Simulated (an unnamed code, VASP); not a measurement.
# Sb: VASP beside the unnamed code, part 2 of 2

Wanted: the spread between two codes on one cell, functional and k mesh. The cell is taken from a series of runs on this material, whose earlier steps may have relaxed, scaled, displaced or heated it; both programs get it as it stands.

VASP 6.6.1 and the unnamed code.

So far. Step 2 (VASP: G0W0 gap, HSE06): The k-mesh is coarse for exact exchange; levels may shift by about 0.1 eV on a finer one.

### Step 3. The unnamed code: G0W0 gap, HSE06

Level of this step: the unnamed code beside VASP: G0W0 on Kohn-Sham DFT, plane waves, HSE06 (unnamed code).

The unnamed code runs on its PAW soft_1 files.

The same cell, functional and mesh now go to the unnamed code, which takes its cutoff from its data sets.

File input.yaml:

```yaml
crystal:
  lattice:
    - [4.0662163272, 0.0, 0.0]
    - [-2.0331081636, 3.5214466366, 0.0]
    - [0.0, 0.0, 34.7]
  atoms:
    - { symbol: Sb, position: [0.3333333333, 0.6666666667, 0.46339592] }
    - { symbol: Sb, position: [0.6666666667, 0.3333333333, 0.4167888745] }
    - { symbol: Sb, position: [0.3333333333, 0.6666666667, 0.5832111255] }
    - { symbol: Sb, position: [0.0, 0.0, 0.5361638371] }
  periodic: [true, true, false]
kpoints:
  mp_grid: { grid: [3, 3, 1] }
hamiltonian:
  xc: hse06
  pseudopotentials: { kind: paw, paw: { folder: soft_1 } }
scf:
  occupations: { method: fixed }
gw:
  n_empty_bands: 423
  ecut_chi: 52
  qp_bands: [v2, c2]
  qp_kpoints: band_edges
  screening: { model: contour_deformation }
```

Run with:

```
$ dft run input.yaml --threads 4 --pin off --max-ram 17510MiB --backend cpu --events-out ev --progress --plain --runs-dir out
```

Numbers of over 12 decimals in the logs are rounded to 6 here.

The program printed:

```text
Engine: dft, aarch64-unknown-linux-gnu
Pseudopotentials: kind: paw
Pseudopotential: Sb, paw, valence charge 15, recommended cutoff 420 eV (normal), soft_1/Sb.paw
Functional definition: HSE06
  parameter a = 0.25
  parameter omega = 0.11/bohr
  exchange = pbe_x - a*pbe_x_sr(omega) + a*exact_x_sr(omega)
  correlation = pbe_c
davidson cushion auto → on  (no smearing: the cushion is to keep the highest requested band from converging to the state above it; pin scf.eigensolver.cushion to override)
Crystal: 4 atoms, lattice volume = 496.868 Å³
Basis set: ecut = 420 eV, 9667 PW (Γ)
Bands: 36, of which v1, the nominal top of the filled ones, is band 30 counted from 1 (29 counted from 0)
Symmetry: 6 space group operations
Space group: P3m1 (ITA 156), of the structure as read, at distance tolerance 7.9e-5 Å
k-points: 3 of 9 (time reversal used)
Non-local potential: Sb, projectors of the file, l = 0: 2, l = 1: 2, l = 2: 2, l = 3: 1
PAW form: soft (Blöchl's): semilocal exchange-correlation on the pseudo side does not see the compensation charge
PAW frozen core: Sb, regenerated for the run's functional, and the local potential with it (the file was generated under x = pbe(κ = 0.804, μ = 0.219515), c = pbe(β = 0.066725))
PAW one-centre angular grid: Sb, 590 points (default); XC on 64 Gauss nodes
Initial density: superposition of atomic densities (neutral atoms: chi_scale 0, normalization atom)
Initial wavefunctions: pseudopotential atomic-orbital guess
Functional: x = pbe(κ = 0.804, μ = 0.219515), c = pbe(β = 0.066725), warm-up for x = pbe(κ = 0.804, μ = 0.219515) + 0.25 (exact − pbe) at short range (hse, ω = 0.207870 Å⁻¹), c = pbe(β = 0.066725); HSE06 as pw.x's `hse` composes it (authors' and Libxc's form: `xc: wpbeh`)
iter 1 solved again at ethr=8.61e-4 eV; its pass at ethr=1.00e-1 eV (dr2=5.16e-1 eV) is discarded
SCF iter   1: F=—  HF=-25937.424052 eV  |F-HF|=—  |Δ(HF+E_count)|=         —  Δρ=9.75e-3  dr2=5.87e-1  ethr=8.61e-4  ⟨swp⟩=6.3  Hψ=645  notcnv=0
preconditioner: auto → none  [insulator: Δε(μ)=0.491 eV  Ē_g=7.592 eV  n_scr=62 (ndim 8)  ℏωp=7.4 eV  f_vac=0.711]
SCF iter   2: F=—  HF=-25937.611733 eV  |F-HF|=—  |Δ(HF+E_count)|=   1.88e-1  Δρ=6.78e-3  dr2=3.91e0  ethr=8.61e-4  ⟨swp⟩=5.7  Hψ=290  notcnv=0  recentre
SCF iter   3: F=—  HF=-25937.563059 eV  |F-HF|=—  |Δ(HF+E_count)|=   4.87e-2  Δρ=7.51e-3  dr2=3.64e0  ethr=8.61e-4  ⟨swp⟩=4.7  Hψ=269  notcnv=0
SCF iter   4: F=—  HF=-25937.390985 eV  |F-HF|=—  |Δ(HF+E_count)|=   1.72e-1  Δρ=4.94e-3  dr2=3.17e-1  ethr=8.61e-4  ⟨swp⟩=4.0  Hψ=257  notcnv=0
iter 5 solved again at ethr=2.73e-5 eV; its pass at ethr=5.28e-4 eV (dr2=1.64e-2 eV) is discarded
SCF iter   5: F=—  HF=-25937.371029 eV  |F-HF|=—  |Δ(HF+E_count)|=   2.00e-2  Δρ=2.05e-3  dr2=1.62e-2  ethr=2.73e-5  ⟨swp⟩=3.7  Hψ=514  notcnv=0  defer=4
SCF iter   6: F=—  HF=-25937.374374 eV  |F-HF|=—  |Δ(HF+E_count)|=   3.34e-3  Δρ=8.39e-4  dr2=6.77e-3  ethr=2.69e-5  ⟨swp⟩=3.7  Hψ=312  notcnv=0
SCF iter   7: F=—  HF=-25937.372903 eV  |F-HF|=—  |Δ(HF+E_count)|=   1.47e-3  Δρ=4.49e-4  dr2=9.99e-4  ethr=1.13e-5  ⟨swp⟩=2.0  Hψ=240  notcnv=0
SCF iter   8: F=—  HF=-25937.372778 eV  |F-HF|=—  |Δ(HF+E_count)|=   1.25e-4  Δρ=1.12e-4  dr2=1.79e-4  ethr=1.66e-6  ⟨swp⟩=3.7  Hψ=326  notcnv=0
[...]
SCF iter  10: F=-25937.372724 eV  HF=-25937.372725 eV  |F-HF|=1.29e-6  |Δ(HF+E_count)|=   4.90e-6  Δρ=1.61e-5  dr2=1.82e-6  ethr=3.90e-8  ⟨swp⟩=4.0  Hψ=352  notcnv=0
SCF 1 stopped early in 10 iterations: F = -25937.372724 eV  dr2 = 1.82e-6
  greatest PAW one-centre occupation: 0.996 electrons in one spin orbital (limit 2), on the Sb atom at site 0 (counted from 0), in its partial waves of l = 2
Initial density: handed on by an earlier stage of this run
Initial wavefunctions: those handed on with the density
Functional: x = pbe(κ = 0.804, μ = 0.219515) + 0.25 (exact − pbe) at short range (hse, ω = 0.207870 Å⁻¹), c = pbe(β = 0.066725); HSE06 as pw.x's `hse` composes it (authors' and Libxc's form: `xc: wpbeh`)
Exchange kernel: α = 0.2500, screened, ω = 0.2079 Å⁻¹, Wigner–Seitz truncation, v(0) = 992.7783 eV·Å³, q-mesh 3×3×1, nearest image of the exchange supercell L = 12.20 Å, pair-density grid 20×20×144, without the augmentation charges, whose exchange is taken in its separable form by FFT convolution over the k-point mesh (sized by the pseudopotential files, 24×24×240 at the most), smooth part of the exact exchange by density-matrix convolution
Frozen-core exchange: fock
SCF iter   1: F=—  HF=-25954.424058 eV  |F-HF|=—  |Δ(HF+E_count)|=         —  Δρ=1.92e-3  dr2=1.15e-2  ethr=3.04e-8  ⟨swp⟩=14.7  Hψ=718  notcnv=0
preconditioner: auto → none  [insulator: Δε(μ)=0.715 eV  Ē_g=8.568 eV  n_scr=62 (ndim 8)  ℏωp=7.4 eV  f_vac=0.716]
SCF iter   2: F=—  HF=-25954.421330 eV  |F-HF|=—  |Δ(HF+E_count)|=   2.73e-3  Δρ=5.65e-4  dr2=2.35e-3  ethr=3.04e-8  ⟨swp⟩=8.0  Hψ=539  notcnv=0
SCF iter   3: F=—  HF=-25954.432256 eV  |F-HF|=—  |Δ(HF+E_count)|=   1.09e-2  Δρ=3.97e-4  dr2=8.98e-4  ethr=3.04e-8  ⟨swp⟩=8.3  Hψ=539  notcnv=0
SCF iter   4: F=—  HF=-25954.432040 eV  |F-HF|=—  |Δ(HF+E_count)|=   2.16e-4  Δρ=5.77e-5  dr2=9.91e-5  ethr=3.04e-8  ⟨swp⟩=6.7  Hψ=488  notcnv=0  defer=1
SCF iter   5: F=—  HF=-25954.432228 eV  |F-HF|=—  |Δ(HF+E_count)|=   1.88e-4  Δρ=5.14e-5  dr2=1.59e-5  ethr=3.04e-8  ⟨swp⟩=5.3  Hψ=405  notcnv=0
SCF iter   6: F=-25954.432225 eV  HF=-25954.432225 eV  |F-HF|=4.63e-7  |Δ(HF+E_count)|=   2.86e-6  Δρ=1.17e-5  dr2=3.39e-6  ethr=2.25e-8  ⟨swp⟩=2.3  Hψ=241  notcnv=0
SCF 2 stopped early in 6 iterations: F = -25954.432225 eV  dr2 = 3.39e-6
hybrid outer 1: dexx = +1.260e-2 eV, tail = 6.70e-5 eV
Exchange kernel: α = 0.2500, screened, ω = 0.2079 Å⁻¹, Wigner–Seitz truncation, v(0) = 992.7783 eV·Å³, q-mesh 3×3×1, nearest image of the exchange supercell L = 12.20 Å, pair-density grid 20×20×144, without the augmentation charges, whose exchange is taken in its separable form by FFT convolution over the k-point mesh (sized by the pseudopotential files, 24×24×240 at the most), smooth part of the exact exchange by density-matrix convolution
Frozen-core exchange: fock
SCF iter   1: F=—  HF=-25954.432062 eV  |F-HF|=—  |Δ(HF+E_count)|=         —  Δρ=1.55e-5  dr2=2.80e-6  ethr=5.58e-7  ⟨swp⟩=3.0  Hψ=250  notcnv=0
preconditioner: auto → none  [insulator: Δε(μ)=0.719 eV  Ē_g=8.582 eV  n_scr=62 (ndim 8)  ℏωp=7.4 eV  f_vac=0.716]
SCF iter   2: F=—  HF=-25954.432064 eV  |F-HF|=—  |Δ(HF+E_count)|=   1.17e-6  Δρ=8.44e-6  dr2=4.49e-7  ethr=4.39e-9  ⟨swp⟩=4.7  Hψ=368  notcnv=0
SCF iter   3: F=-25954.432064 eV  HF=-25954.432064 eV  |F-HF|=4.27e-8  |Δ(HF+E_count)|=   9.03e-7  Δρ=2.88e-6  dr2=6.18e-8  ethr=4.49e-10  ⟨swp⟩=5.0  Hψ=344  notcnv=0
SCF 3 converged in 3 iterations: F = -25954.432064 eV  dr2 = 6.18e-8
hybrid outer 2: dexx = +1.097e-6 eV, tail = 1.64e-7 eV, Δε = 1.54e-3 eV (about 1.22e-4 eV left of the loop's levels)
NSCF: frozen V_eff on 3 k-points
Exchange-term sweep: 0 of 3 (spin, k) points
Exchange-term sweep: 1 of 3 (spin, k) points
Exchange-term sweep: 2 of 3 (spin, k) points
Exchange-term sweep: 3 of 3 (spin, k) points
G₀W₀ screening: q 1/3
[... further progress lines ...]
NSCF: frozen V_eff on 1 k-points
hybrid SCF converged: 2 outer / 9 inner (+10 warm-up), last move |dexx| = 1.10e-6 eV, tail = 1.64e-7 eV
Stability not checked: this state was not tested for a lower state beside it, because the functional holds exact exchange (a hybrid, or Hartree-Fock), whose exchange loop this test does not read (fock_operator; see scf.lower_state_search)
Free energy (F): -25954.432064 eV
Frozen-core exchange: fock
Harris-Foulkes:  -25954.432064 eV  (|F-HF|=4.27e-8)
Internal energy: -25954.432064 eV  (E = F + TS)
E sigma→0 (E₀):  -25954.432064 eV
Fermi energy:    -4.457425 eV
--- Per-component energies (eV) ---
  E_band       = -1640.608905
  E_kinetic    = 650.486699
  E_local      = -144152.020575  (includes V_loc(G=0)·N_el)
  E_nonlocal   = 1553.420180
  E_hartree    = 71110.968514
  E_xc         = -319.344634
  E_vxc        = -291.582589  (∫ρ·V_xc dr)
  E_exx        = -162.319682  (= α·E_x^exact, valence–valence)
  E_paw        = -18106.880242  (= ΣΔE_a)
  E_vpaw       = -1298.245796  (= ΣTr[D̂ρ^β])
  E_aug_tail   = 0.000558  (compensation charges beyond the density's cutoff)
  E_ewald      = 63471.155847
  E_core_change = 0.101269  (= ΣΔE_core)
  E_smearing   = -0.000000  (= −TS)
  E_closure    = 0.000000  (closes the sum)
  Σ components = -25954.432064   (vs F -25954.432064, Δ=0.00e0)
--- Band table (eV) ---
  k-point 0: bands = [... 26 lower, -5.5321, -5.0801, -5.0801, -4.4574, -2.8540, -2.1413]
  k-point 1: bands = [... 26 lower, -7.0963, -6.5241, -6.4125, -5.8015, -3.7388, -2.5347]
  k-point 2: bands = [... 26 lower, -8.4214, -7.3767, -7.2409, -6.2903, -3.6330, -2.9742]
  the weakly bound empty levels are not read free of the cell's end (exact_exchange)
  guard bands above this table: 4 of the run's 36 bands. The solve was not asked for them (output.publish_guard_bands: true or output.eigenvalues: true publishes all)
--- G₀W₀: contour deformation, 7 samples at zero and on the imaginary axis and 1 off it, 9 q-points, 423 empty bands' worth ---
  eigenvalues of the whole cell's RPA ε∞ on this k-mesh (on a slab, of 1 + 4πα/V) = 1.2363, 6.6364, 6.6364; static W/v taken at q = 0 is 0.321578
  bands read: the sum over 453 bands ends inside a degenerate multiplet in 1 slot, whose members it reads at an even weight; the widest, k=0: bands 453 to 454 (counted from 1) at 1/2 each
  gw.qp_kpoints: band_edges: 3 of 3 stored k-points solved, in 1 pass; an edge of the gap read off the rows below is read off those points alone
    ik  band        ε_KS         Σx   Σc(E_QP)       V_xc       Z   E_QP_lin       E_QP  E_QP is
     0    29     -5.0801   -15.3039     1.2710   -14.2269  0.7517    -4.8868    -4.8860  root
     0    30     -4.4574   -12.6589     0.2354   -12.6666  0.7591    -4.2151    -4.2143  root
     0    31     -2.8540    -9.3421    -3.4923   -12.9756  0.7589    -2.7117    -2.7127  root
     0    32     -2.1413    -9.0141    -3.3843   -12.6109  0.7412    -1.9277    -1.9289  root
     1    29     -6.4125   -14.9713     1.5470   -13.6245  0.7281    -6.2274    -6.2125  root
     1    30     -5.8015   -13.7350     1.0736   -12.8573  0.7454    -5.6060    -5.6056  root
     1    31     -3.7388    -7.9950    -3.1107   -11.1314  0.7582    -3.7132    -3.7132  root
     1    32     -2.5347    -7.6405    -3.5470   -11.2513  0.7526    -2.4708    -2.4710  root
     2    29     -7.2409   -14.0257     1.6163   -12.6019  0.7253    -7.0517    -7.0483  root
     2    30     -6.2903   -14.1584     1.2824   -13.1023  0.7292    -6.0668    -6.0640  root
     2    31     -3.6330    -7.5647    -2.9719   -10.5164  0.7544    -3.6532    -3.6532  root
     2    32     -2.9742    -7.7797    -3.1304   -10.9226  0.8002    -2.9613    -2.9617  root
```

Wall time 4.5 min (4 threads of Arm Neoverse V2, shared host); peak memory 3.2 GiB.

### Step 4. Differences

Known differences besides the potentials themselves: exact exchange at q = 0 is treated differently, which shows on coarse meshes; VASP keeps PBE cores, the unnamed code makes them for the functional; fixed occupations in the unnamed code, narrow Gaussian smearing in VASP; the unnamed code cuts the interaction across the vacuum, VASP repeats the sheet without a dipole correction; the cutoff is 420 eV in the unnamed code and 300 eV in VASP; the unnamed code integrates over frequency by contour deformation, VASP on a grid of NOMEGA points; the unnamed code's G0W0 levels solve the quasiparticle equation, VASP's are linearised. Total energies have different zeros and are not compared.

The two programs side by side:

| quantity | unnamed code | VASP | difference |
| --- | --- | --- | --- |
| G0W0 gap on the mesh (eV) | 0.50 | 0.85 | -0.35 |
| Kohn-Sham gap under it (eV) | 0.72 | 0.74 | -0.02 |

VASP's log warns that its frequency grid doesn't suit quasiparticle energies on this mesh. Where the cell holds vacuum, a pressure given here is an average over it and none of the material.

### Step 5. What came out

| Quantity | Value |
| --- | --- |
| difference in G0W0 gap on the mesh (G0W0 gap, HSE06) | -0.35 eV |

In words: The difference in G0W0 gap on the mesh is -0.35 eV (G0W0 gap, HSE06). What causes the difference of the G0W0 gap, HSE06 pair stays open here. How closely two codes agree says nothing of how well the functional describes the real material.

### Correction: the frequency grid was too coarse

This part doesn't show the input or log of the run discussed here.

The log of VASP's G0W0 run flags a fault:

```text
 -----------------------------------------------------------------------------
|                                                                             |
|           W    W    AA    RRRRR   N    N  II  N    N   GGGG   !!!           |
|           W    W   A  A   R    R  NN   N  II  NN   N  G    G  !!!           |
|           W    W  A    A  R    R  N N  N  II  N N  N  G       !!!           |
|           W WW W  AAAAAA  RRRRR   N  N N  II  N  N N  G  GGG   !            |
|           WW  WW  A    A  R   R   N   NN  II  N   NN  G    G                |
|           W    W  A    A  R    R  N    N  II  N    N   GGGG   !!!           |
|                                                                             |
|     Automatic setting of frequency mesh for GW failed. Frequency mesh       |
|     properly not suitable for determining QP energies. Consider             |
|     increasing number of kpoints.                                           |
|                                                                             |
 -----------------------------------------------------------------------------
```

The input set NOMEGA = 64 and nothing else about the grid, which reaches 97 eV with a spacing of 0.34 eV near 10 eV. Its first step, 0.35 eV, is too large beside a starting gap of 0.74 eV. The warning suggests more k points, but the grid itself can be refined on the same mesh. A coarse grid also brings a wide broadening, because the default CSHIFT goes as OMEGAMAX/NOMEGA, and that shifts the quasiparticle levels.

The rerun takes more frequencies, sets the end of the grid's dense part (OMEGAMAX), and fixes CSHIFT so that grid and broadening can be tested one at a time. After a fresh ground state and empty bands, the GW step runs with these changes:

```diff
-NOMEGA = 64
+NOMEGA = 384
+MAXMEM = 1400
+OMEGAMAX = 30
+CSHIFT = 0.2
```

MAXMEM only caps each rank's memory. Started by `mpirun -np 12 vasp_std`, it gives these band edges in OUTCAR:

```text
 k-point   1 :       0.0000    0.0000    0.0000
  band No.  KS-energies  QP-energies   sigma(KS)   V_xc(KS)     V^pw_x(r,r')   Z            occupation Imag(sigma)
    ...
     30      -2.1618      -1.9976     -10.2197     -10.4151     -10.5595       0.8403       2.0000      -0.0346
    ...
 k-point   2 :       0.3333    0.0000    0.0000
  band No.  KS-energies  QP-energies   sigma(KS)   V_xc(KS)     V^pw_x(r,r')   Z            occupation Imag(sigma)
    ...
     31      -1.4195      -1.2269      -9.1252      -9.3567      -6.1110       0.8319       0.0000      -0.0433
```

All runs of the test:

| run | NOMEGA | OMEGAMAX (eV) | CSHIFT (eV) | spacing near 10 eV (eV) | grid warning | gap (eV) |
| --- | --- | --- | --- | --- | --- | --- |
| first run | 64 | default | default | 0.34 | yes | 0.854 |
| the same again | 64 | default | default | 0.34 | yes | 0.854 |
| test | 192 | 30 | 0.4 | 0.27 | no | 0.823 |
| test | 192 | 30 | 0.2 | 0.27 | no | 0.767 |
| rerun | 384 | 30 | 0.2 | 0.14 | no | 0.771 |
| test | 384 | 30 | 0.1 | 0.14 | no | 0.752 |

Doubling the grid from 192 to 384 points moves the gap by 4 meV, and the warning is gone. Halving the broadening from 0.4 to 0.2 eV moves it by 56 meV, and halving it again by 18 meV. The rerun is thus converged in the frequency integration to about 0.05 eV. Differences are taken before rounding. The first run was on 8 MPI ranks of Intel Xeon Platinum 8488C (Sapphire Rapids), shared host. The new runs used another build of VASP 6.6.1, on 12 MPI ranks of AMD EPYC (Zen 3) in a virtual machine, shared host.

The quasiparticle gap on this mesh is 0.77 eV, not 0.85 eV: the first grid put it 0.08 eV (11 %) too high. The GW correction to the starting gap is +0.03 eV in place of +0.11 eV. Any other number that rests on VASP's first quasiparticle levels is still that of the coarse grid. The reruns keep the bands, response cutoff and k mesh of the first, so they say nothing about convergence in those.

Beside the unnamed code, whose run is unchanged:

| quantity (eV) | unnamed code | VASP, first | VASP, rerun | difference, first | difference, rerun |
| --- | --- | --- | --- | --- | --- |
| G0W0 gap | 0.50 | 0.85 | 0.77 | -0.35 | -0.27 |

The two programs' G0W0 gaps were 0.35 eV apart, and now are 0.27 eV apart. Part of the first difference came from VASP's frequency grid.

[Lines on the potential files, build, host, timing and source positions are cut from VASP's logs without a mark.]

[Logs are printed without paths, hosts, clocks, repeated set-up lines and the standing remarks that a program may print on its own settings, such as how far it seeks lower states.]

[Hosts, paths, dates, database ids (printed as entryN), source tags and the programs' standing remarks are cut or masked in the printed files.]

[VASP runs that did not converge can be left out without a line of their own.]
